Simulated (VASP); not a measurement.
# Hf3SnS4 in VASP: further runs, part 2 of 2

VASP 6.6.1.

## 3. Relaxation of cell and atoms, PBE

This run uses another cell than the first one, of 25.20 Å³/atom, 1.006 times its volume.

Contents of INCAR:

```
  PREC = Normal
  ENCUT = 520
  EDIFF = 1E-5
  ISMEAR = 0
  SIGMA = 0.15
  LREAL = Auto
  LASPH = T
  NELM = 80
  ALGO = Fast
  ISIF = 3
  LWAVE = F
  LCHARG = F
  GGA = PE
  IBRION = 2
  NSW = 110
  EDIFFG = -0.03
  ISYM = 0
  KPAR = 4
```

Contents of KPOINTS:

```
Automatic mesh
0
Gamma
  7 7 2
```

Contents of POSCAR:

```
Hf3SnS4
1.0
    3.6618753300     -0.0247249500      0.0160997000
   -1.8523506100      3.1421934700      0.0128059200
    0.0791155900      0.1183422700     17.5922701700
Hf Sn S
3 1 4
Direct
    0.0098825500      0.0405499000      0.0141941500
    0.5768388100      0.3260178800      0.6215161000
    0.3487806000      0.6822528900      0.3700230900
    0.0007734100      0.9943977500      0.5018288800
    0.6221305500      0.3509174100      0.9224957400
    0.3677410500      0.7057124300      0.0858504700
    0.4169340000      0.7055075500      0.6994040000
    0.6786834200      0.4136338200      0.2811912200
```

Potentials or basis: VASP PAW PBE potentials, release 64 (Hf_pv, Sn_d, S).

Started as:

```bash
$ cat potpaw_PBE.64/Hf_pv/POTCAR potpaw_PBE.64/Sn_d/POTCAR potpaw_PBE.64/S/POTCAR > POTCAR
$ mpirun -np 4 vasp_std > vasp.out
```

OUTCAR:

```text
PREC = Normal
   ENCUT = 520
   EDIFF = 1E-5
   ISMEAR = 0
   LREAL = Auto
   LASPH = T
   NELM = 80
   ISIF = 3
   GGA = PE
   IBRION = 2
   NSW = 110
   EDIFFG = -0.03
   ISYM = 0

 ion  position               nearest neighbor table
   1  0.010  0.041  0.014-   6 2.36   6 2.45   5 2.49   6 2.54   5 2.72   5 2.75
   2  0.577  0.326  0.622-   7 2.23   7 2.43   4 2.80   4 2.96   7 3.00   4 3.20
   3  0.349  0.682  0.370-   8 2.46   8 2.65   8 2.76   4 3.12   4 3.13   4 3.14
   4  0.001  0.994  0.502-   2 2.80   2 2.96   3 3.12   3 3.13   3 3.14   2 3.20
   5  0.622  0.351  0.922-   1 2.49   1 2.72   1 2.75
   6  0.368  0.706  0.086-   1 2.36   1 2.45   1 2.54
   7  0.417  0.706  0.699-   2 2.23   2 2.43   2 3.00
   8  0.679  0.414  0.281-   3 2.46   3 2.65   3 2.76

IMPORTANT INFORMATION: All symmetrisations will be switched off!
NOSYMM: (Re-)initialisation of all symmetry stuff for point group C_1.

----------------------------------------------------------------------------------------

                                     Primitive cell

  volume of cell :     201.6035

  direct lattice vectors                    reciprocal lattice vectors
     3.661875330 -0.024724950  0.016099700     0.274185743  0.161644357 -0.002320435
    -1.852350610  3.142193470  0.012805920     0.002166993  0.319535284 -0.002159242
     0.079115590  0.118342270 17.592270170    -0.000252501 -0.000380529  0.056846842

  length of vectors
     3.661994191  3.647567213 17.592846100     0.318295624  0.319549927  0.056848677

  position of ions in fractional coordinates (direct lattice)
     0.009882550  0.040549900  0.014194150
     0.576838810  0.326017880  0.621516100
     0.348780600  0.682252890  0.370023090
     0.000773410  0.994397750  0.501828880
     0.622130550  0.350917410  0.922495740
     0.367741050  0.705712430  0.085850470
     0.416934000  0.705507550  0.699404000
     0.678683420  0.413633820  0.281191220

  ion indices of the primitive-cell ions
   primitive index   ion index
                 1           1
                 2           2
                 3           3
                 4           4
                 5           5
                 6           6
                 7           7
                 8           8
[... 113 lines left out ...]

 number of electron      67.9999991 magnetization

 Free energy of the ion-electron system (eV)
  ---------------------------------------------------
  ext. energy  EPLUGINS =         0.00000000
  ---------------------------------------------------
  free energy    TOTEN  =       -58.31712166 eV

  energy without entropy =      -58.27869946  energy(sigma->0) =      -58.29791056

------------------------ aborting loop because EDIFF is reached ----------------------------------------

  FORCE on cell =-STRESS in cart. coord.  units (eV):
  Direction    XX          YY          ZZ          XY          YZ          ZX
  --------------------------------------------------------------------------------------
  -------------------------------------------------------------------------------------
  Total        0.8159088      1.4830345      0.4599145     -0.9393213      0.7898989     -7.0823430
  in kB        6.4841663     11.7859285      3.6550191     -7.4649470      6.2774616    -56.2845901
  external PRESSURE =       7.3083713 kB  Pullay stress =       0.0000000 kB
[... 107 lines left out ...]
  FREE ENERGIE OF THE ION-ELECTRON SYSTEM (eV)
  ---------------------------------------------------
  free  energy   TOTEN  =       -59.2449396302 eV

  energy  without entropy=      -59.2098624713  energy(sigma->0) =      -59.22740105

 E-fermi :   4.4036     XC(G=0):  -9.4210

 val. band max:        4.3513376131   @ k =   0.0000   0.2857   0.5000
 cond. band min:       4.4185196199   @ k =   0.4286   0.0000   0.5000
 fundamental gap:      0.0671820069
 Fermi energy:         4.4036348297

 k-point     1 :       0.0000    0.0000    0.0000
  band No.  band energies     occupation
      1     -27.3808      2.00000
      2     -27.3053      2.00000
      3     -27.2817      2.00000
      4     -27.2742      2.00000
      5     -27.2215      2.00000
      6     -27.2101      2.00000
[... 1021 lines left out ...]
     39       6.2430      0.00000
     40       6.5279      0.00000

 [... further k-points ...]

[... ionic steps 4 to 30 ...]

--------------------------------------- Ionic step       31  -------------------------------------------

 number of electron      68.0000020 magnetization

------------------------ aborting loop because EDIFF is reached ----------------------------------------
[... 79 lines left out ...]
--------------------------------------- Ionic step       33  -------------------------------------------

 number of electron      68.0000021 magnetization

 Free energy of the ion-electron system (eV)
  ---------------------------------------------------
  ext. energy  EPLUGINS =         0.00000000
  ---------------------------------------------------
  free energy    TOTEN  =       -59.74691281 eV

  energy without entropy =      -59.69131700  energy(sigma->0) =      -59.71911491

 E-fermi :   4.4150     XC(G=0):  -9.4201

 val. band max:        4.3396712210   @ k =   0.4286   0.0000   0.5000
 cond. band min:       4.4210233009   @ k =  -0.2857   0.2857   0.0000
 fundamental gap:      0.0813520799
 Fermi energy:         4.4150302914

 k-point     1 :       0.0000    0.0000    0.0000
  band No.  band energies     occupation
      1     -27.3311      2.00000
      2     -27.2637      2.00000
      3     -27.2566      2.00000
      4     -27.2241      2.00000
      5     -27.2238      2.00000
      6     -27.1575      2.00000
[... 1058 lines left out ...]
  FREE ENERGIE OF THE ION-ELECTRON SYSTEM (eV)
  ---------------------------------------------------
  free  energy   TOTEN  =       -59.7469128117 eV

  energy  without entropy=      -59.6913170037  energy(sigma->0) =      -59.71911491

 reached required accuracy - stopping structural energy minimisation
```

Wall time 8.9 min (4 MPI ranks of Intel Xeon 6975P-C (Granite Rapids), shared host); peak memory 0.38 GiB.

Results:

```yaml
Free_energy: -59.7469 eV
Relaxed_volume: 24.73 Å³/atom
Relaxed_cell: a = 3.614 Å, b = 3.615 Å, c = 17.496 Å, α = 88.82°, β = 91.05°, γ = 120.05°
Space_group_after_relaxing_to_0.05_Å: Cm (No. 8)
Energy_gained_by_relaxing: 178.7 meV/atom
Ionic_steps: 33
Pressure_after_relaxing: 0.1 GPa
Largest_force_after_relaxing: 0.026 eV/Å
Band_gap_on_the_k_mesh: none (metal or under the smearing width)
```

Forces on the atoms (eV/Å):
```
Hf  -0.011 -0.006 -0.006
Hf   0.014 -0.006 -0.004
Hf  -0.013  0.012  0.000
Sn  -0.002 -0.021  0.015
S   -0.006  0.005 -0.020
S    0.012  0.007  0.004
S   -0.006  0.008 -0.004
S    0.011  0.001  0.015
```

Step by step:
```csv
step,energy change (eV),largest force (eV/Å),pressure (GPa),volume (Å³)
1,0.0000,2.9880,0.73,201.60
2,-0.8952,1.9057,-2.80,204.59
3,-0.9278,1.7123,-2.59,204.09
4,-1.1858,1.0109,2.62,193.35
5,-1.1945,1.0858,1.75,194.89
6,-1.3544,0.4558,0.02,197.75
7,-1.3580,0.5403,-0.24,198.29
8,-1.4009,0.3416,-0.19,197.87
9,-1.4035,0.2790,-0.15,197.74
10,-1.4153,0.1541,0.19,196.99
11,-1.4166,0.1388,0.26,196.72
12,-1.4166,0.1493,0.31,196.62
13,-1.4203,0.1294,-0.34,197.77
14,-1.4203,0.1134,-0.29,197.66
15,-1.4238,0.1001,-0.06,197.26
16,-1.4242,0.1010,-0.01,197.08
17,-1.4258,0.0468,0.17,196.92
18,-1.4264,0.0599,0.27,196.76
19,-1.4273,0.0499,0.05,197.24
20,-1.4275,0.0614,0.00,197.48
21,-1.4270,0.1088,-0.27,197.96
22,-1.4274,0.0669,-0.12,197.57
23,-1.4275,0.0654,-0.08,197.52
24,-1.4279,0.0593,-0.02,197.60
25,-1.4282,0.0913,-0.08,197.83
26,-1.4283,0.0784,-0.10,197.77
27,-1.4288,0.0738,0.05,197.59
28,-1.4289,0.0625,0.18,197.42
29,-1.4293,0.0507,0.21,197.57
30,-1.4293,0.0649,0.00,198.01
31,-1.4296,0.0446,0.04,197.83
32,-1.4295,0.0493,0.07,197.69
33,-1.4298,0.0263,0.05,197.85
```

Final structure:
```cif
data_structure
_symmetry_space_group_name_H-M 'P 1'
_symmetry_Int_Tables_number 1
_cell_length_a 3.6144
_cell_length_b 3.6154
_cell_length_c 17.4961
_cell_angle_alpha 88.823
_cell_angle_beta 91.048
_cell_angle_gamma 120.048
_cell_volume 197.85
loop_
_atom_site_label
_atom_site_type_symbol
_atom_site_fract_x
_atom_site_fract_y
_atom_site_fract_z
_atom_site_occupancy
Hf1 Hf 0.00105 0.03547 0.00673 1
Hf2 Hf 0.67487 0.34748 0.62226 1
Hf3 Hf 0.33310 0.69786 0.36823 1
Sn1 Sn 0.00541 0.02351 0.49521 1
S1 S 0.66281 0.37448 0.92336 1
S2 S 0.33692 0.69535 0.09017 1
S3 S 0.34607 0.67396 0.70072 1
S4 S 0.66154 0.37088 0.28982 1
```

Levels at points of the mesh, in eV from the Fermi level:
```csv
k point,band 32,band 33,band 34,band 35,band 36,band 37
"(0.00, 0.00, 0.00)",-1.12,0.96,0.97,0.98,0.98,1.04
"(0.00, 0.00, 0.50)",-1.12,0.96,0.96,0.98,0.98,1.04
```

The «fundamental gap» in VASP's log is the distance between the sampled levels on either side of the Fermi energy, which even a metal has on a finite mesh.

Checking the settings:

There is a warning in the output of the VASP run above:

```
You have a (more or less) 'small supercell' and for smaller cells
it is recommended to use the reciprocal-space projection scheme!
The real-space optimization is not efficient for small cells and it
is also less accurate ...
Therefore, set LREAL=.FALSE. in the INCAR file.
```

LREAL = Auto evaluates the projectors on a real-space grid. That approximation is meant to save time in large cells, and LREAL = .FALSE. avoids its error.

The run was repeated with this line in the INCAR, and nothing else changed:

```
LREAL = .FALSE.
```

The warning no longer appears.

|  | first run | second run |
| --- | --- | --- |
| energy per atom, σ → 0 (eV) | -7.4649 | -7.4642 |
| relaxed volume per atom (Å³) | 24.73 | 24.75 |
| relaxed length of the first cell vector (Å) | 3.614 | 3.614 |
| relaxed length of the second cell vector (Å) | 3.615 | 3.614 |
| relaxed length of the third cell vector (Å) | 17.496 | 17.512 |

Here the values hardly move, which could only be known by checking.

Both runs used VASP 6.6.1, the later one in a build with local bug fixes. The second took 68 min on one core of an Intel Xeon Platinum 8375C, on a shared host.
